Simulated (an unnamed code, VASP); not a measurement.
# Ge in two plane-wave programs, part 2 of 2

Aim: how closely do two programs agree when they are given the same cell, functional and k mesh? The cell is taken from a series of runs on this material, whose earlier steps may have relaxed, scaled, displaced or heated it; both programs get it as it stands.

VASP 6.6.1 and the unnamed code.

So far: The starting structure; the unnamed code: zone-centre phonons, PBE.

**3. VASP: zone-centre phonons, PBE**

Level of this step: PBE; plane waves and PAW (Ge_d) (VASP).

The same cell, functional, mesh and smearing now go to VASP, with its own data sets.

Lines of VASP's logs that name or quote its potential files are left out.

INCAR reads:

```
SYSTEM = Ge
PREC = Accurate
ENCUT = 500
EDIFF = 1E-08
NELM = 120
ISMEAR = 1
SIGMA = 0.2
LREAL = .FALSE.
ALGO = Normal
GGA = PE
NBANDS = 20
LORBIT = 11
LWAVE = .FALSE.
LCHARG = .FALSE.
ISIF = 2
LDIPOL = .TRUE.
IDIPOL = 3
DIPOL = 0.5 0.5 0.397
LVHAR = .TRUE.
IBRION = 8
LASPH = .TRUE.
GGA_COMPAT = .FALSE.
NELMDL = -8
KPAR = 2
```

POSCAR reads:

```
Ge
1.0
    4.0435060635      0.0000000000      0.0000000000
   -2.0217530318      3.4317433920      0.0000000000
    0.0000000000      0.0000000000     25.1600000000
Ge
2
Direct
    0.3323396058      0.6646792117      0.4112153904
    0.6676603942      0.3353207883      0.3836971692
```

KPOINTS reads:

```
Automatic mesh
0
Gamma
12 12 1
0 0 0
```

PAW data sets: Ge_d (PBE family, release 64).

The run is started by

```console
$ mpirun -np 2 vasp_std
```

Numbers of over 12 decimals in the logs are rounded to 6 here.

What it wrote:

```text
[banner, memory and clock lines left out]
running    2 mpi-ranks, on    1 nodes
 distrk:  each k-point on    1 cores,    2 groups
 distr:  one band on    1 cores,    1 groups

 POSCAR found type information on POSCAR Ge
 POSCAR found :  1 types and       2 ions
 LDA part: xc-table for (Slater+PW92), standard interpolation
 POSCAR, INCAR and KPOINTS ok, starting setup
 FFT: planning ... GRIDC
 FFT: planning ... GRID_SOFT
 FFT: planning ... GRID
 WAVECAR not read
 entering main loop
       N       E                     dE             d eps       ncg     rms          rms(c)
DAV:   1     0.155171498005E+03    0.15517E+03   -0.13993E+04  2060   0.140E+03
DAV:   2     0.842199027153E+01   -0.14675E+03   -0.14302E+03  2304   0.269E+02
DAV:   3    -0.749587238221E+01   -0.15918E+02   -0.15865E+02  2204   0.112E+02
DAV:   4    -0.820965469494E+01   -0.71378E+00   -0.71327E+00  2224   0.274E+01
DAV:   5    -0.824569587939E+01   -0.36041E-01   -0.36040E-01  2412   0.581E+00
DAV:   6    -0.824662000329E+01   -0.92412E-03   -0.92412E-03  2472   0.808E-01
DAV:   7    -0.824665129525E+01   -0.31292E-04   -0.31291E-04  2492   0.139E-01
DAV:   8    -0.824665238402E+01   -0.10888E-05   -0.10888E-05  2516   0.259E-02    0.294E+00
DAV:   9    -0.814177509775E+01    0.10488E+00   -0.50966E-02  2572   0.297E+00    0.173E+00
DAV:  10    -0.807105025799E+01    0.70725E-01   -0.15883E-01  2428   0.432E+00    0.180E-01
DAV:  11    -0.807035312529E+01    0.69713E-03   -0.19916E-02  2024   0.172E+00    0.952E-02
DAV:  12    -0.806931358491E+01    0.10395E-02   -0.15785E-03  2516   0.396E-01    0.546E-02
DAV:  13    -0.806897333029E+01    0.34025E-03   -0.46248E-04  1972   0.124E-01    0.231E-02
DAV:  14    -0.806889533131E+01    0.77999E-04   -0.12915E-04  2060   0.736E-02    0.175E-02
[...]
DAV:  20    -0.806973759638E+01   -0.18865E-04   -0.69060E-07  2296   0.105E-02    0.679E-04
DAV:  21    -0.806975494337E+01   -0.17347E-04   -0.73145E-07  1592   0.292E-03    0.340E-04
DAV:  22    -0.806975913455E+01   -0.41912E-05   -0.10839E-07  1852   0.186E-03    0.159E-04
DAV:  23    -0.806976091177E+01   -0.17772E-05   -0.30803E-08  1640   0.975E-04    0.137E-04
DAV:  24    -0.806976136522E+01   -0.45345E-06   -0.93478E-09  1772   0.857E-04    0.339E-05
DAV:  25    -0.806976143458E+01   -0.69360E-07    0.61131E-12  1668   0.281E-04    0.199E-05
DAV:  26    -0.806976147559E+01   -0.41013E-07    0.25116E-10  1576   0.158E-04    0.448E-06
DAV:  27    -0.806976148294E+01   -0.73460E-08    0.64661E-10  1604   0.906E-05
   1 F= -.80697615E+01 E0= -.80693720E+01  d E =-.116847E-02
 Linear response reoptimize wavefunctions to high precision
DAV:   1    -0.806976148473E+01   -0.17908E-08    0.69705E-10  1560   0.599E-05
DAV:   2    -0.806976148477E+01   -0.41837E-10    0.72180E-10  1348   0.390E-05
 Linear response DOF=           3
 Linear response progress:
  Degree of freedom:   1/  3
       N       E                     dE             d eps       ncg     rms          rms(c)
RMM:   1    -0.187142096976E+00   -0.18714E+00    0.72709E+00  3625   0.427E+01
RMM:   2    -0.194405117890E+00   -0.72630E-02   -0.16538E-02  4743   0.118E+00    0.756E-02
RMM:   3    -0.194649218146E+00   -0.24410E-03   -0.20045E-03  5235   0.446E-01    0.439E-02
RMM:   4    -0.194679664567E+00   -0.30446E-04   -0.23067E-04  5357   0.148E-01    0.630E-03
RMM:   5    -0.194695099790E+00   -0.15435E-04   -0.31133E-05  5715   0.571E-02    0.246E-03
RMM:   6    -0.194705608659E+00   -0.10509E-04   -0.23568E-06  5758   0.208E-02    0.850E-04
RMM:   7    -0.194709977280E+00   -0.43686E-05   -0.12715E-06  5861   0.880E-03    0.318E-04
RMM:   8    -0.194709636509E+00    0.34077E-06    0.21138E-07  5785   0.395E-03    0.202E-04
RMM:   9    -0.194710215270E+00   -0.57876E-06   -0.19242E-07  5906   0.180E-03    0.532E-05
RMM:  10    -0.194710346662E+00   -0.13139E-06   -0.38396E-08  5935   0.860E-04    0.323E-05
RMM:  11    -0.194710616334E+00   -0.26967E-06   -0.57557E-08  6398   0.397E-04    0.905E-06
RMM:  12    -0.194710719553E+00   -0.10322E-06   -0.24513E-08  5954   0.156E-04    0.448E-06
RMM:  13    -0.194710701708E+00    0.17845E-07   -0.26159E-08  5743   0.101E-04    0.357E-06
RMM:  14    -0.194710777477E+00   -0.75770E-07   -0.42264E-08  5976   0.809E-05    0.731E-06
RMM:  15    -0.194710757925E+00    0.19552E-07   -0.26542E-08  6085   0.592E-05    0.267E-06
RMM:  16    -0.194710748396E+00    0.95284E-08   -0.35692E-08  6085   0.484E-05    0.708E-07
 first order change of Fermi-energy   0.16424E-03
 force on displaced ion       1 direction 1 : -11.342  -0.001   0.000
 Linear response progress:
  Degree of freedom:   2/  3
       N       E                     dE             d eps       ncg     rms          rms(c)
RMM:   1    -0.186845613854E+00   -0.18685E+00    0.73714E+00  2095   0.429E+01
RMM:   2    -0.194078807370E+00   -0.72332E-02   -0.16775E-02  2795   0.119E+00    0.752E-02
RMM:   3    -0.194312769060E+00   -0.23396E-03   -0.19033E-03  3037   0.437E-01    0.440E-02
RMM:   4    -0.194343536773E+00   -0.30768E-04   -0.22458E-04  3122   0.148E-01    0.577E-03
RMM:   5    -0.194358532929E+00   -0.14996E-04   -0.27175E-05  3284   0.568E-02    0.256E-03
RMM:   6    -0.194371640000E+00   -0.13107E-04   -0.20743E-06  3373   0.204E-02    0.613E-04
RMM:   7    -0.194373610998E+00   -0.19710E-05   -0.98125E-07  3382   0.845E-03    0.309E-04
RMM:   8    -0.194373427496E+00    0.18350E-06    0.90650E-08  3386   0.363E-03    0.152E-04
RMM:   9    -0.194373784412E+00   -0.35692E-06   -0.11632E-07  3389   0.161E-03    0.419E-05
RMM:  10    -0.194374017957E+00   -0.23355E-06    0.17127E-08  3419   0.775E-04    0.298E-05
RMM:  11    -0.194374260498E+00   -0.24254E-06   -0.16274E-08  3486   0.380E-04    0.911E-06
RMM:  12    -0.194374360775E+00   -0.10028E-06    0.21524E-09  3548   0.189E-04    0.438E-06
RMM:  13    -0.194374336032E+00    0.24743E-07    0.54491E-09  3260   0.112E-04    0.383E-06
RMM:  14    -0.194374345674E+00   -0.96416E-08    0.11451E-09  3707   0.721E-05    0.407E-06
 first order change of Fermi-energy   0.31931E-01
 force on displaced ion       1 direction 2 :   0.000 -11.508   0.127
 Linear response progress:
  Degree of freedom:   3/  3
       N       E                     dE             d eps       ncg     rms          rms(c)
RMM:   1    -0.205698089452E+00   -0.20570E+00    0.87577E+00  1734   0.523E+01
RMM:   2    -0.201578084986E+00    0.41200E-02   -0.56102E-02  2833   0.482E+00    0.254E-01
RMM:   3    -0.197287315771E+00    0.42908E-02   -0.19153E-02  2899   0.148E+00    0.665E-02
RMM:   4    -0.197808150310E+00   -0.52083E-03   -0.34379E-03  3039   0.570E-01    0.476E-02
RMM:   5    -0.197865027215E+00   -0.56877E-04   -0.70174E-04  3399   0.240E-01    0.207E-02
RMM:   6    -0.198088625455E+00   -0.22360E-03   -0.74497E-05  3030   0.905E-02    0.109E-02
RMM:   7    -0.198291088579E+00   -0.20246E-03   -0.38872E-05  3446   0.426E-02    0.551E-03
RMM:   8    -0.198383287218E+00   -0.92199E-04   -0.17706E-05  3109   0.155E-02    0.265E-03
RMM:   9    -0.198405527307E+00   -0.22240E-04   -0.10294E-05  3539   0.859E-03    0.150E-03
RMM:  10    -0.198407156379E+00   -0.16291E-05   -0.73151E-06  3005   0.670E-03    0.747E-04
RMM:  11    -0.198406044032E+00    0.11123E-05   -0.29173E-06  3119   0.372E-03    0.397E-04
RMM:  12    -0.198401861019E+00    0.41830E-05   -0.39397E-07  3059   0.196E-03    0.191E-04
RMM:  13    -0.198397210527E+00    0.46505E-05   -0.30512E-07  3091   0.144E-03    0.869E-05
RMM:  14    -0.198394901742E+00    0.23088E-05   -0.33036E-08  3520   0.607E-04    0.363E-05
RMM:  15    -0.198394175525E+00    0.72622E-06   -0.28757E-09  3270   0.291E-04    0.217E-05
RMM:  16    -0.198394337484E+00   -0.16196E-06   -0.12560E-08  3225   0.200E-04    0.125E-05
RMM:  17    -0.198394637882E+00   -0.30040E-06    0.44957E-09  3389   0.117E-04    0.864E-06
RMM:  18    -0.198395295927E+00   -0.65804E-06   -0.26355E-09  3448   0.105E-04    0.619E-06
RMM:  19    -0.198395619349E+00   -0.32342E-06    0.86776E-09  3087   0.101E-04    0.444E-06
RMM:  20    -0.198395819964E+00   -0.20061E-06   -0.42793E-09  3285   0.709E-05    0.139E-06
RMM:  21    -0.198395859893E+00   -0.39929E-07   -0.18878E-09  3484   0.472E-05    0.588E-07
RMM:  22    -0.198395879468E+00   -0.19576E-07    0.68165E-10  3492   0.383E-05    0.296E-07
RMM:  23    -0.198395880500E+00   -0.10318E-08   -0.12860E-09  3452   0.344E-05    0.175E-07
 first order change of Fermi-energy  -0.17373E+00
 force on displaced ion       1 direction 3 :  -0.000   0.122  -3.978
 Linear response finished
```

Parts of OUTCAR (step 3):

```text
ion  position               nearest neighbor table
   1  0.332  0.665  0.411-   2 2.40   2 2.42   2 2.42
   2  0.668  0.335  0.384-   1 2.40   1 2.42   1 2.42

  LATTYP: Found a base centered orthorhombic cell.
 ALAT       =     4.0435060635
 B/A-ratio  =     1.6974097915
 C/A-ratio  =     6.2223228072

 Subroutine GETGRP returns: Found  4 space group operations
 (whereof  2 operations were pure point group operations)

The static configuration has the point symmetry C_1h.
 The point group associated with its full space group is C_2h.

 Found     43 irreducible k-points:

   k-points           NKPTS =     43   k-points in BZ     NKDIM =     43   number of bands    NBANDS=     20

   dimension x,y,z NGX =    30 NGY =   30 NGZ =  192
   dimension x,y,z NGXF=    60 NGYF=   60 NGZF=  384

   ENCUT  =  500.0 eV  36.75 Ry    6.06 a.u.   7.37  7.26 45.87*2*pi/ulx,y,z

   NELECT =      28.0000    total number of electrons

 k-points in reciprocal lattice and weights: Automatic mesh
   0.00000000  0.00000000  0.00000000       0.007
   0.08333333  0.00000000  0.00000000       0.028
   0.16666667  0.00000000  0.00000000       0.028
   0.25000000  0.00000000  0.00000000       0.028
   0.33333333 -0.00000000  0.00000000       0.028
   0.41666667  0.00000000  0.00000000       0.028
   0.50000000  0.00000000  0.00000000       0.014
   0.00000000  0.08333333  0.00000000       0.014
   0.08333333  0.08333333  0.00000000       0.028
[...]
0.16666667  0.41666667  0.00000000       0.014
   0.00000000  0.50000000  0.00000000       0.007

 dipolmoment           0.000000      0.000000      0.000001 electrons x Angstroem

 average (electrostatic) potential at core
       1 -82.2972       2 -82.2972

  Total        0.2480963      0.8366718     -0.0315569     -0.0000000      0.0009946     -0.0000000
  in kB        1.1385374      3.8395662     -0.1448176     -0.0000000      0.0045642     -0.0000000
  external PRESSURE =       1.6110953 kB  Pullay stress =       0.0000000 kB

  energy-cutoff  :      500.00
  volume of cell :      349.13
      direct lattice vectors                 reciprocal lattice vectors
     4.043506063  0.000000000  0.000000000     0.247310127  0.145698539  0.000000000
    -2.021753032  3.431743392  0.000000000     0.000000000  0.291397079  0.000000000
     0.000000000  0.000000000 25.160000000     0.000000000  0.000000000  0.039745628

 POSITION                                       TOTAL-FORCE (eV/Angst)
 -----------------------------------------------------------------------------------
     -0.00000      2.28101     10.34618        -0.000000      0.001672      0.000297
      2.02175      1.15073      9.65382         0.000000     -0.001672     -0.000297
 -----------------------------------------------------------------------------------
    total drift:                                0.000000     -0.000026      0.000109

 Eigenvectors and eigenvalues of the dynamical matrix
 ----------------------------------------------------

   1 f  =    8.802589 THz    55.308298 2PiTHz  293.622763 cm-1    36.404566 meV
             X         Y         Z           dx          dy          dz
     -0.000000  2.281008 10.346179     0.000000   -0.707011    0.011662
      2.021753  1.150735  9.653821    -0.000000    0.707011   -0.011662

   2 f  =    8.738117 THz    54.903206 2PiTHz  291.472196 cm-1    36.137930 meV
             X         Y         Z           dx          dy          dz
     -0.000000  2.281008 10.346179     0.707107    0.000000   -0.000000
      2.021753  1.150735  9.653821    -0.707107   -0.000000    0.000000

   3 f  =    5.173329 THz    32.504983 2PiTHz  172.563670 cm-1    21.395159 meV
             X         Y         Z           dx          dy          dz
     -0.000000  2.281008 10.346179    -0.000000   -0.011662   -0.707011
      2.021753  1.150735  9.653821     0.000000    0.011662    0.707011

   4 f  =    0.000000 THz     0.000001 2PiTHz    0.000004 cm-1     0.000001 meV
             X         Y         Z           dx          dy          dz
     -0.000000  2.281008 10.346179    -0.009663    0.132465    0.694521
      2.021753  1.150735  9.653821    -0.009663    0.132465    0.694521

   5 f  =    0.000000 THz     0.000000 2PiTHz    0.000001 cm-1     0.000000 meV
             X         Y         Z           dx          dy          dz
     -0.000000  2.281008 10.346179    -0.317009    0.620046   -0.122671
      2.021753  1.150735  9.653821    -0.317009    0.620046   -0.122671

   6 f/i=    0.000000 THz     0.000001 2PiTHz    0.000003 cm-1     0.000000 meV
             X         Y         Z           dx          dy          dz
     -0.000000  2.281008 10.346179    -0.631990   -0.313043    0.050913
      2.021753  1.150735  9.653821    -0.631990   -0.313043    0.050913

 ELASTIC MODULI CONTR FROM IONIC RELAXATION (kBar)
 Direction    XX          YY          ZZ          XY          YZ          ZX
 --------------------------------------------------------------------------------
 XX        -330.0046   -289.9176   -312.3103      0.0000    -19.7143      0.0000
 YY        -289.9176   -339.7411   -315.1287      0.0000     18.0483     -0.0000
 ZZ        -312.3103   -315.1287   -315.0971      0.0000     -1.7072      0.0000
 XY           0.0000      0.0000      0.0000    -16.4283     -0.0000    -19.6625
 YZ         -19.7143     18.0483     -1.7072     -0.0000    -15.8870      0.0000
 ZX           0.0000     -0.0000      0.0000    -19.6625      0.0000    -23.5335
 --------------------------------------------------------------------------------

 vacuum level on the upper side and lower side of the slab         1.183         1.183
```

The gap is read on the k-mesh alone, so it is an upper bound where the band edges lie off the mesh. Energies printed during the response cycles are not total energies of the cell. The gap is under twice the smearing width, so the edge states are partly filled and the run can't tell a small gap from a semimetal. Methfessel-Paxton smearing is not meant for a cell with a gap.

**4. Differences**

Known differences besides the potentials themselves: the unnamed code cuts the interaction across the vacuum, VASP repeats the sheet with a dipole correction (LDIPOL); the cutoff is 420 eV in the unnamed code and 500 eV in VASP. Total energies have different zeros and are not compared.

Both answers:

| quantity | unnamed code | VASP | difference |
| --- | --- | --- | --- |
| optical mode 1 (cm⁻¹) | 172.1 | 172.6 | -0.29 % |
| optical mode 2 (cm⁻¹) | 290.4 | 291.5 | -0.38 % |
| optical mode 3 (cm⁻¹) | 293.5 | 293.6 | -0.04 % |

Modes are paired by rising frequency, not by their patterns, so a pair may set unlike modes beside each other; they are those without the splitting of longitudinal modes. Where the cell holds vacuum, a pressure given here is an average over it and none of the material.

**5. Summary of results**

```
r.m.s. difference of the optical zone-centre modes, each program's sorted by frequency (zone-centre phonons, PBE) : 0.71 cm⁻¹
```

In words: The r.m.s. difference of the optical zone-centre modes, each program's sorted by frequency is 0.71 cm⁻¹ (zone-centre phonons, PBE). Such differences can come from data sets, numerical settings and the points named under the comparisons, not from the functional's error against experiment.

**A check: the dipole correction in a response run**

The input of VASP's phonon run in step 3 combines linear response (IBRION = 8) with the dipole correction (LDIPOL). VASP doesn't warn of that, but in this version the combination can spoil the modes that move atoms along the normal.

The rerun leaves the dipole correction out. Changes to INCAR:

```diff
-LDIPOL = .TRUE.
-IDIPOL = 3
-DIPOL = 0.5 0.5 0.397
-LVHAR = .TRUE.
-KPAR = 2
+KPAR = 4
```

KPAR shares the k points among the ranks. The runs side by side:

| run | LDIPOL |
| --- | --- |
| first run | on |
| rerun | off |
| finite displacements | on |

The modes in cm⁻¹, with imaginary ones negative and each column sorted, so that a row need not be the same vibration throughout:

| no. | first run | rerun | finite displacements | unnamed code, unchanged |
| --- | --- | --- | --- | --- |
| 1 | 0.0 | 0.0 | 0.0 | 0.0 |
| 2 | 0.0 | 0.0 | 0.0 | 0.0 |
| 3 | 0.0 | 0.0 | 0.0 | 0.0 |
| 4 | 172.6 | 171.7 | 171.8 | 172.1 |
| 5 | 291.5 | 291.5 | 290.0 | 290.4 |
| 6 | 293.6 | 293.6 | 293.5 | 293.5 |

Finite displacements (IBRION = 6) are an independent check, and do work with the dipole correction. Row by row, the rerun and that check differ by at most 1.5 cm⁻¹. The first run was on 2 MPI ranks of Intel Xeon Platinum 8488C (Sapphire Rapids), shared host. The new runs used another build of VASP 6.6.1, on 4 MPI ranks of AMD EPYC (Zen 3) in a virtual machine, shared host.

Row by row, the first run and the rerun differ by at most 0.9 cm⁻¹. Row by row, the rerun and the unnamed code differ by at most 1.2 cm⁻¹. The other numbers above are still those of the first settings.

[Lines on the potential files, build, host, timing and source positions are cut from VASP's logs without a mark.]

[Logs are printed without paths, hosts, clocks, repeated set-up lines and the standing remarks that a program may print on its own settings, such as how far it seeks lower states.]

[Hosts, paths, dates, database ids (printed as entryN), source tags and the programs' standing remarks are cut or masked in the printed files.]

[VASP runs that did not converge can be left out without a line of their own.]
